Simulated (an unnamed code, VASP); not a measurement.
# WS2 in two plane-wave programs

Aim: how closely do two programs agree when they are given the same cell, functional and k mesh? The cell is taken from a series of runs on this material, whose earlier steps may have relaxed, scaled, displaced or heated it; both programs get it as it stands.

Calculated with the unnamed code; plane waves, with VASP 6.6.1 beside it; PBEsol.

## 1. Set-up

The cell holds 3 atoms: 1 W and 2 S. Cell: a = 3.050 Å, b = 3.121 Å, c = 29.504 Å, α = 90.0°, β = 90.0°, γ = 119.3°. Vacuum lies along c.

## 2. The unnamed code: zone-centre phonons, PBEsol

The unnamed code runs on its PAW soft_1 files.

Second derivatives magnify differences that forces hide, and they need a tight electronic threshold.

Input file input.yaml:

```yaml
crystal:
  lattice:
    - [3.0500110794, 0.0, 0.0]
    - [-1.5250055397, 2.7230794605, 0.0]
    - [0.0, 0.0, 29.504]
  atoms:
    - { symbol: W, position: [0.0, 0.0, 0.3389370933] }
    - { symbol: S, position: [0.3294321983, 0.6588643967, 0.3938045605] }
    - { symbol: S, position: [0.6705678017, 0.3411356033, 0.2840696261] }
  periodic: [true, true, false]
kpoints:
  mp_grid: { grid: [15, 15, 1] }
hamiltonian:
  xc: pbesol
  pseudopotentials: { kind: paw, paw: { folder: soft_1 }, xc_functional: pbe }
scf:
  occupations: { method: methfessel_paxton, width: 0.2 }
output:
  eigenvalues: true
phonons:
  method: dfpt
```

On the command line:

```sh
$ dft run input.yaml --threads 4 --pin off --max-ram 16384MiB --backend cpu --events-out ev --progress --plain --runs-dir out
```

Numbers of over 12 decimals in the logs are rounded to 6 here.

Output:

```text
Warning: crystal.symmetry: narrowed to the stabiliser of the run's FFT grids — unitary ops 4 → 2. A phonons.method: dfpt run fills in the rows of the dynamical matrix that it does not solve by its symmetry operations, which is exact only for operations that map its FFT grids onto themselves: filled in by any other, the frequencies could depend on the order in which like atoms are typed, or, by more than the grids' own error, on where the crystal sits among the grids' points. Excluded: 2 operations. The run can therefore solve more perturbations, solve them on more k-points, or both, and cost more. [rest of the remark cut]
Engine: dft, aarch64-unknown-linux-gnu
Pseudopotentials: kind: paw
Pseudopotential: W, paw, valence charge 14, recommended cutoff 420 eV (normal), soft_1/W.paw
Pseudopotential: S, paw, valence charge 6, recommended cutoff 420 eV (normal), soft_1/S.paw
Functional definition: PBEsol
  exchange = pbesol_x
  correlation = pbesol_c
Crystal: 3 atoms, lattice volume = 245.043 Å³
Basis set: ecut = 420 eV, 4767 PW (Γ), exchange–correlation on 48×48×400 points (8 copies of the dense FFT grid, shifted against one another)
Bands: 17, of which v1, the nominal top of the filled ones, is band 13 counted from 1 (12 counted from 0)
Symmetry: 4 space group operations
k-points: 64 of 225 (irreducible under 2 space group operations, time reversal used)
Non-local potential: W, projectors of the file, l = 0: 3, l = 1: 2, l = 2: 2, l = 3: 1
Non-local potential: S, projectors of the file, l = 0: 2, l = 1: 2, l = 2: 1
PAW form: soft (Blöchl's): semilocal exchange-correlation on the pseudo side does not see the compensation charge
PAW frozen core: W, regenerated for the run's functional, and the local potential with it (the file was generated under x = pbe(κ = 0.804, μ = 0.219515), c = pbe(β = 0.066725))
PAW frozen core: S, regenerated for the run's functional, and the local potential with it (the file was generated under x = pbe(κ = 0.804, μ = 0.219515), c = pbe(β = 0.066725))
PAW one-centre angular grid: W, 590 points (default); XC on 64 Gauss nodes
PAW one-centre angular grid: S, 110 points (default); XC on 64 Gauss nodes
Initial density: superposition of atomic densities (neutral atoms: chi_scale 0, normalization atom)
Initial wavefunctions: pseudopotential atomic-orbital guess
Functional: x = pbesol(κ = 0.804, μ = 0.123457), c = pbesol(β = 0.046)
SCF iter   1: F=—  HF=-12029.546949 eV  |F-HF|=—  |Δ(HF+E_count)|=         —  Δρ=2.00e-2  dr2=1.19e0  ethr=3.10e-3  ⟨swp⟩=16.3  Hψ=12212  notcnv=0
preconditioner: auto → LDOS  [metal: Δε(μ)=0.036 eV  Ē_g=8.967 eV  σ=0.200 eV  W_gap=0.15  n_scr=16 (ndim 8)  ℏωp=10.1 eV  f_vac=0.753  D(μ)=1.45/eV (n_scr^D=8)  β→1.0]
SCF iter   2: F=—  HF=-12029.301177 eV  |F-HF|=—  |Δ(HF+E_count)|=   2.46e-1  S|Δr|=    0.00e0  Δρ=1.13e-2  dr2=5.98e-1  ethr=3.10e-3  ⟨swp⟩=5.0  Hψ=4063  notcnv=0
SCF iter   3: F=—  HF=-12029.130020 eV  |F-HF|=—  |Δ(HF+E_count)|=   1.71e-1  S|Δr|=    0.00e0  Δρ=1.84e-3  dr2=1.25e-2  ethr=2.30e-3  ⟨swp⟩=3.4  Hψ=2711  notcnv=0
SCF iter   4: F=—  HF=-12029.130626 eV  |F-HF|=—  |Δ(HF+E_count)|=   6.06e-4  S|Δr|=    0.00e0  Δρ=8.10e-4  dr2=1.96e-3  ethr=4.80e-5  ⟨swp⟩=3.2  Hψ=2599  notcnv=0
SCF iter   5: F=—  HF=-12029.130136 eV  |F-HF|=—  |Δ(HF+E_count)|=   4.89e-4  S|Δr|=    0.00e0  Δρ=2.16e-4  dr2=5.37e-5  ethr=7.54e-6  ⟨swp⟩=3.8  Hψ=2556  notcnv=0
SCF iter   6: F=—  HF=-12029.130173 eV  |F-HF|=—  |Δ(HF+E_count)|=   3.68e-5  S|Δr|=    0.00e0  Δρ=3.90e-5  dr2=3.20e-6  ethr=2.07e-7  ⟨swp⟩=3.7  Hψ=2752  notcnv=0
SCF iter   7: F=—  HF=-12029.130174 eV  |F-HF|=—  |Δ(HF+E_count)|=   8.25e-7  S|Δr|=    0.00e0  Δρ=1.23e-5  dr2=3.11e-7  ethr=1.23e-8  ⟨swp⟩=3.7  Hψ=2669  notcnv=0
SCF iter   8: F=—  HF=-12029.130093 eV  |F-HF|=—  |Δ(HF+E_count)|=   8.15e-5  S|Δr|=    0.00e0  Δρ=2.02e-6  dr2=1.20e-8  ethr=1.20e-9  ⟨swp⟩=3.6  Hψ=2526  notcnv=0
SCF iter   9: F=—  HF=-12029.130093 eV  |F-HF|=—  |Δ(HF+E_count)|=   1.71e-8  S|Δr|=    0.00e0  Δρ=8.22e-7  dr2=1.27e-9  ethr=4.61e-11  ⟨swp⟩=3.4  Hψ=2607  notcnv=0
SCF iter  10: F=—  HF=-12029.130093 eV  |F-HF|=—  |Δ(HF+E_count)|=  7.31e-10  S|Δr|=    0.00e0  Δρ=1.63e-7  dr2=5.46e-11  ethr=4.90e-12  ⟨swp⟩=3.9  Hψ=2769  notcnv=0
SCF iter  11: F=-12029.130093 eV  HF=-12029.130093 eV  |F-HF|=4.91e-11  |Δ(HF+E_count)|=  2.18e-10  S|Δr|=    0.00e0  Δρ=1.69e-8  dr2=7.76e-13  ethr=1.00e-12  ⟨swp⟩=16.2  Hψ=10531  notcnv=0
SCF 1 converged in 11 iterations: F = -12029.130093 eV  dr2 = 7.76e-13
  greatest PAW one-centre occupation: 0.999 electrons in one spin orbital (limit 2), on the W atom at site 0 (counted from 0), in its partial waves of l = 0
DFPT response loops at Γ: preconditioner auto → none (partly filled bands, converged f_vac=0.758); β = 0.50; Broyden in place of MSR1
SCF converged after 11 iterations
Stability not checked: this state was not tested for a lower state beside it, because cold or Methfessel-Paxton smearing, or corrected tetrahedra, fill the levels in a way that the test cannot read (fill_not_monotonic; see scf.lower_state_search)
Free energy (F): -12029.130093 eV
Harris-Foulkes:  -12029.130093 eV  (|F-HF|=4.91e-11)
Internal energy: -12029.129394 eV  (E = F + TS)
E sigma→0 (E₀):  -12029.129918 eV
Entropy (-TS):   -0.000698 eV (-0.233 meV/atom)
Fermi energy:    -4.886329 eV
--- Per-component energies (eV) ---
  E_band       = -623.850291
  E_kinetic    = 635.447489
  E_local      = -45043.803280  (includes V_loc(G=0)·N_el)
  E_nonlocal   = 46.996612
  E_hartree    = 22159.162787
  E_xc         = -442.592018
  E_vxc        = -397.163299  (∫ρ·V_xc dr)
  E_paw        = -9635.782513  (= ΣΔE_a)
  E_vpaw       = -183.653568  (= ΣTr[D̂ρ^β])
  E_aug_tail   = 0.000155  (compensation charges beyond the density's cutoff)
  E_ewald      = 20251.095617
  E_core_change = 0.345757  (= ΣΔE_core)
  E_smearing   = -0.000698  (= −TS)
  E_closure    = 0.000000  (closes the sum)
  Σ components = -12029.130093   (vs F -12029.130093, Δ=0.00e0)
--- Band table (eV; the first three rows and the last of 64) ---
  k-point 0: bands = [... 9 lower, -8.4430, -6.2533, -5.7737, -5.3784, -5.1681, -4.8913, -1.4004, -1.2841]
  k-point 1: bands = [... 9 lower, -8.1261, -6.4637, -6.1770, -5.7748, -4.9041, -4.5057, -1.6650, -1.3140]
  k-point 2: bands = [... 9 lower, -7.9556, -7.3652, -6.2748, -6.2620, -4.6834, -4.0486, -2.0963, -1.3497]
  k-point 63: bands = [... 9 lower, -9.5468, -9.1731, -8.1628, -5.3176, -4.6853, -2.5606, -1.9677, -0.2226]
--- Phonons (Γ-DFPT): 9 representative perturbations + reference, on 64 of 225 k-points (Σ response iterations 40) ---
  ASR residual: 5.489e-5 → 0.000e0 eV/Å²; symmetrization residual: 1.281e-5 eV/Å²
  The last average, over the group as it would stand without the narrowing to the FFT grids, took up to 2.875e-6 eV/Å² of the zone centre's force constants
  ASR residual per site (eV/Å²): 5.49e-5 1.73e-6 1.55e-5
  Γ frequencies (cm⁻¹): 0.00 0.00 0.00 229.53 247.43 274.14 275.93 375.42 385.97
  non-analytic LO–TO correction: not included (Born effective charges unavailable; polar crystals: no LO–TO splitting at Γ)
```

It took 79 s on 4 threads of Arm Neoverse V1, shared host; peak memory 1.2 GiB.

In the SCF lines HF is the Harris–Foulkes energy and dr2 the Hartree energy of the density residual, in eV; the loop may stop once dr2 is under the threshold and the program's other checks hold. Hψ counts applications of the Hamiltonian.

(Part 1 of 3 ends here.)

[Lines on the potential files, build, host, timing and source positions are cut from VASP's logs without a mark.]

[Logs are printed without paths, hosts, clocks, repeated set-up lines and the standing remarks that a program may print on its own settings, such as how far it seeks lower states.]

[Hosts, paths, dates, database ids (printed as entryN), source tags and the programs' standing remarks are cut or masked in the printed files.]

[VASP runs that did not converge can be left out without a line of their own.]
